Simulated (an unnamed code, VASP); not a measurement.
# WSeS in two plane-wave programs, part 2 of 2

Aim: how closely do two programs agree when they are given the same cell, functional and k mesh? Of the first pair: The structure shown is the start of the unnamed-code relaxation below; VASP solves that cell, so the two are compared at the walk's first step.

VASP 6.6.1 and the unnamed code.

So far: The starting structure; the unnamed code: relaxation, PBE; VASP: single point, PBE, start cell, pair 1.

## Step 3: VASP: single point, PBE, start cell, pair 1 (continued)

Level of this step: PBE, no spin polarisation; plane waves and PAW (W, Se, S) (VASP).

Numbers of over 12 decimals in the logs are rounded to 6 here.

From OUTCAR (step 3):

```text
ion  position               nearest neighbor table
   1  0.667  0.333  0.316-   2 2.50   3 2.50   2 2.50   3 2.50   2 2.50   3 2.50
   2  0.000  0.000  0.369-   1 2.50   1 2.50   1 2.50
   3  0.000  0.000  0.262-   1 2.50   1 2.50   1 2.50

  LATTYP: Found a hexagonal cell.
 ALAT       =     3.2990470000
 C/A-ratio  =     9.1736249893

 Subroutine GETGRP returns: Found  6 space group operations
 (whereof  6 operations were pure point group operations)

The static configuration has the point symmetry C_3v.

 Found     12 irreducible k-points:

   k-points           NKPTS =     12   k-points in BZ     NKDIM =     12   number of bands    NBANDS=     15

   dimension x,y,z NGX =    28 NGY =   28 NGZ =  240
   dimension x,y,z NGXF=    56 NGYF=   56 NGZF=  480

   ENCUT  =  520.0 eV  38.22 Ry    6.18 a.u.   6.13  6.13 56.27*2*pi/ulx,y,z

   NELECT =      18.0000    total number of electrons

 k-points in reciprocal lattice and weights: Automatic mesh
   0.00000000  0.00000000  0.00000000       0.012
   0.11111111 -0.00000000  0.00000000       0.074
   0.22222222  0.00000000  0.00000000       0.074
   0.33333333  0.00000000  0.00000000       0.074
   0.44444444  0.00000000  0.00000000       0.074
   0.11111111  0.11111111  0.00000000       0.074
   0.22222222  0.11111111  0.00000000       0.148
   0.33333333  0.11111111  0.00000000       0.148
   0.44444444  0.11111111  0.00000000       0.074
   0.22222222  0.22222222  0.00000000       0.074
   0.33333333  0.22222222  0.00000000       0.148
   0.33333333  0.33333333  0.00000000       0.025

 dipolmoment           0.000000      0.000000     -0.030998 electrons x Angstroem

 average (electrostatic) potential at core
       1 -49.1513       2 -61.5538       3 -94.7044

 E-fermi :  -2.5533

 k-point     1 :       0.0000    0.0000    0.0000
  band No.  band energies     occupation
    ...
      5      -5.9186      2.00000
      6      -5.2559      2.00000
      7      -4.7787      2.00000
      8      -4.7787      2.00000
      9      -3.3768      2.00000
     10      -0.7836      0.00000
     11      -0.7836      0.00000
     12      -0.0495      0.00000
     13      -0.0495      0.00000
     14       1.1281      0.00000
    ...

 k-point     2 :       0.1111   -0.0000    0.0000
  band No.  band energies     occupation
    ...
      5      -5.7993      2.00000
      6      -5.7474      2.00000
      7      -5.0574      2.00000
      8      -4.5714      2.00000
      9      -3.4904      2.00000
     10      -1.0037      0.00000
     11      -0.7325      0.00000
     12      -0.5454      0.00000
     13       0.0208      0.00000
     14       1.5882      0.00000
    ...

 k-point     3 :       0.2222    0.0000    0.0000
  band No.  band energies     occupation
    ...
      5      -6.6463      2.00000
      6      -5.6290      2.00000
      7      -5.3006      2.00000
      8      -4.7649      2.00000
      9      -3.9654      2.00000
     10      -1.1929      0.00000
     11      -0.9317      0.00000
     12      -0.5774      0.00000
     13       0.4734      0.00000
     14       2.2638      0.00000
    ...

  Total       -1.3774832     -1.3774837     -0.3706206      0.0000002      0.0000000      0.0000000
  in kB       -7.7367701     -7.7367728     -2.0816269      0.0000014      0.0000000      0.0000000
  external PRESSURE =      -5.8517233 kB  Pullay stress =       0.0000000 kB

  energy-cutoff  :      520.00
  volume of cell :      285.26
      direct lattice vectors                 reciprocal lattice vectors
     3.299047000  0.000000000  0.000000000     0.303117840  0.175005189  0.000000000
    -1.649524000  2.857059000  0.000000000     0.000000000  0.350010273  0.000000000
     0.000000000  0.000000000 30.264220000     0.000000000  0.000000000  0.033042319

 POSITION                                       TOTAL-FORCE (eV/Angst)
 -----------------------------------------------------------------------------------
      1.64952      0.95235      9.55946        -0.000000      0.000000     -2.511488
      0.00000      0.00000     11.17552         0.000000      0.000000      1.146644
      0.00000      0.00000      7.94341         0.000000     -0.000000      1.364844
 -----------------------------------------------------------------------------------
    total drift:                               -0.000008     -0.000001      0.000078

  FREE ENERGIE OF THE ION-ELECTRON SYSTEM (eV)
  ---------------------------------------------------
  free  energy   TOTEN  =       -22.5348519036 eV

  energy  without entropy=      -22.5348518798  energy(sigma->0) =      -22.53485189

 vacuum level on the upper side and lower side of the slab         1.862         2.457

 total charge
# of ion       s       p       d       tot
------------------------------------------
    1        0.535   0.623   4.131   5.289
    2        1.473   2.380   0.075   3.928
    3        1.360   2.307   0.000   3.666
--------------------------------------------------
tot          3.368   5.310   4.206  12.884

[... 3 further parts left out ...]
```

This run has no spin polarisation, so a moment on W, if there is one, isn't seen. The gap is read on the k-mesh alone, so it is an upper bound where the band edges lie off the mesh. The data set W keeps the semicore shell frozen, which is cheaper and a little less accurate.

## Step 4: Comparison

Known differences besides the potentials themselves: the unnamed code cuts the interaction across the vacuum, VASP repeats the sheet with a dipole correction (LDIPOL); the data sets hold 36 valence electrons in the unnamed code (on its default PAW (the set named soft_2) files) and 18 in VASP; the cutoff is 420 eV in the unnamed code and 520 eV in VASP. Total energies have different zeros and are not compared.

Forces (eV/Å; atoms numbered as in POSCAR):

```csv
atom,"unnamed code x, y, z","VASP x, y, z"
W1,"0.000, 0.000, -2.492","0.000, 0.000, -2.511"
Se2,"0.000, 0.000, 1.198","0.000, 0.000, 1.147"
S3,"0.000, 0.000, 1.295","0.000, 0.000, 1.365"
```

The forces differ by 30 meV/Å r.m.s., which is 2.9 % of the r.m.s. force of 1.027 eV/Å (both taken over all components). Where the cell holds vacuum, a pressure given here is an average over it and none of the material.

## Step 5: unnamed code: relaxation, PBE

This run makes the geometry at which the two programs are then compared.

The structure compared here is the end of the unnamed-code relaxation.

This is the run of step 2 again, met here at its other cell.

## Step 6: VASP: single point, PBE, relaxed cell, pair 2

The same cell, functional, mesh and smearing now go to VASP, with its own data sets.

The input, INCAR:

```
SYSTEM = WSeS
PREC = Accurate
ENCUT = 520
EDIFF = 1E-06
NELM = 120
ISMEAR = -1
SIGMA = 0.05
LREAL = .FALSE.
ALGO = Normal
GGA = PE
NBANDS = 15
LASPH = .TRUE.
LORBIT = 11
LWAVE = .FALSE.
LCHARG = .FALSE.
ISIF = 2
LDIPOL = .TRUE.
IDIPOL = 3
DIPOL = 0.5 0.5 0.316
LVHAR = .TRUE.
GGA_COMPAT = .FALSE.
EFERMI = MIDGAP
NELMDL = -8
KPAR = 2
```

The input, POSCAR:

```
WSeS
1.0
    3.2517451307      0.0000000000      0.0000000000
   -1.6258725654      2.8160938898      0.0000000000
    0.0000000000      0.0000000000     30.2642204952
W Se S
1 1 1
Direct
    0.6666666667      0.3333333333      0.3139329017
    0.0000000000      0.0000000000      0.3705404012
    0.0000000000      0.0000000000      0.2631270305
```

The input, KPOINTS:

```
Automatic mesh
0
Gamma
9 9 1
0 0 0
```

Potentials, in the order of the species: W, Se and S (PBE family, release 64).

Command:

```
mpirun -np 2 vasp_std
```

The log of the run:

```text
[... set-up lines as in an earlier step ...]
 entering main loop
       N       E                     dE             d eps       ncg     rms          rms(c)
DAV:   1     0.138829736695E+03    0.13883E+03   -0.55496E+03   360   0.834E+02
DAV:   2    -0.612851033301E+01   -0.14496E+03   -0.13550E+03   623   0.158E+02
DAV:   3    -0.235872841708E+02   -0.17459E+02   -0.17325E+02   514   0.698E+01
DAV:   4    -0.239592792741E+02   -0.37200E+00   -0.36926E+00   517   0.126E+01
[...]
DAV:  25    -0.226692758050E+02   -0.29880E-05   -0.56214E-08   348   0.654E-04    0.295E-04
DAV:  26    -0.226692780944E+02   -0.22894E-05   -0.68582E-08   362   0.671E-04    0.271E-04
DAV:  27    -0.226692790641E+02   -0.96967E-06   -0.16236E-08   369   0.451E-04
   1 F= -.22669279E+02 E0= -.22669279E+02  d E =-.492338E-08
```

Hardware: 2 MPI ranks of Intel Xeon 6975P-C (Granite Rapids), shared host.

From OUTCAR (step 6):

```text
  Total       -0.1970462     -0.1970462     -0.2154422      0.0000000      0.0000000     -0.0000000
  in kB       -1.1391618     -1.1391618     -1.2455127      0.0000000      0.0000000     -0.0000000
  external PRESSURE =      -1.1746121 kB  Pullay stress =       0.0000000 kB

 POSITION                                       TOTAL-FORCE (eV/Angst)
 -----------------------------------------------------------------------------------
      1.62587      0.93870      9.50093        -0.000000      0.000000     -0.025134
      0.00000      0.00000     11.21412         0.000000     -0.000000     -0.048900
      0.00000      0.00000      7.96333        -0.000000      0.000000      0.074034
 -----------------------------------------------------------------------------------
    total drift:                                0.000000      0.000000      0.000037

  FREE ENERGIE OF THE ION-ELECTRON SYSTEM (eV)
  ---------------------------------------------------
  free  energy   TOTEN  =       -22.6692790641 eV

  energy  without entropy=      -22.6692790592  energy(sigma->0) =      -22.66927906

[... 1 part as in an earlier step ...]

[... 2 further parts left out ...]
[key lines of the parts left out:]
E-fermi :  -2.3620
```

## Step 7: Differences

What differs besides the data sets and the points named for the pairs above, as far as they apply: the data sets hold 36 valence electrons in the unnamed code (on its default PAW (the set named soft_2) files) and 18 in VASP. Total energies have different zeros and are not compared.

The two programs side by side:

| quantity | unnamed code | VASP | difference |
| --- | --- | --- | --- |
| gap on the k mesh (eV) | 1.700 | 1.689 | +0.011 |

Forces (eV/Å; atoms numbered as in POSCAR):

| atom | unnamed code x, y, z | VASP x, y, z |
| --- | --- | --- |
| W1 | 0.000, 0.000, -0.006 | 0.000, 0.000, -0.025 |
| Se2 | 0.000, 0.000, -0.002 | 0.000, 0.000, -0.049 |
| S3 | 0.000, 0.000, 0.008 | 0.000, 0.000, 0.074 |

The forces differ by 28 meV/Å r.m.s., where the r.m.s. force is 0.003 eV/Å in the unnamed code and 0.031 eV/Å in VASP: the atoms lie near their places of rest in the unnamed code, so a percentage would say little (all taken over all components). A gap on the mesh is an upper bound, since the band edges may lie between its points; neither run holds spin-orbit coupling, which can move the band edges of a compound of W. Where the cell holds vacuum, a pressure given here is an average over it and none of the material.

## Step 8: Outcome

```yaml
r_m_s_force_difference_single_point_pbe_start_cell_pair_1: 2.9 % of the r.m.s. force
r_m_s_force_difference_single_point_pbe_relaxed_cell_pair_2: 28 meV/Å
```

In words: The r.m.s. force difference is 28 meV/Å (single point, PBE, relaxed cell, pair 2), beyond the 12 meV/Å picked in this series as the mark of a large difference. The data sets hold unlike numbers of valence electrons (36 in the unnamed code and 18 in VASP), so part of the differences may come from the potentials. What causes the difference of the single point, PBE, relaxed cell, pair 2 pair stays open here. 1 further pair of this series is not shown here. How closely two codes agree says nothing of how well the functional describes the real material.

[Lines on the potential files, build, host, timing and source positions are cut from VASP's logs without a mark.]

[Logs are printed without paths, hosts, clocks, repeated set-up lines and the standing remarks that a program may print on its own settings, such as how far it seeks lower states.]

[Hosts, paths, dates, database ids (printed as entryN), source tags and the programs' standing remarks are cut or masked in the printed files.]

[VASP runs that did not converge can be left out without a line of their own.]
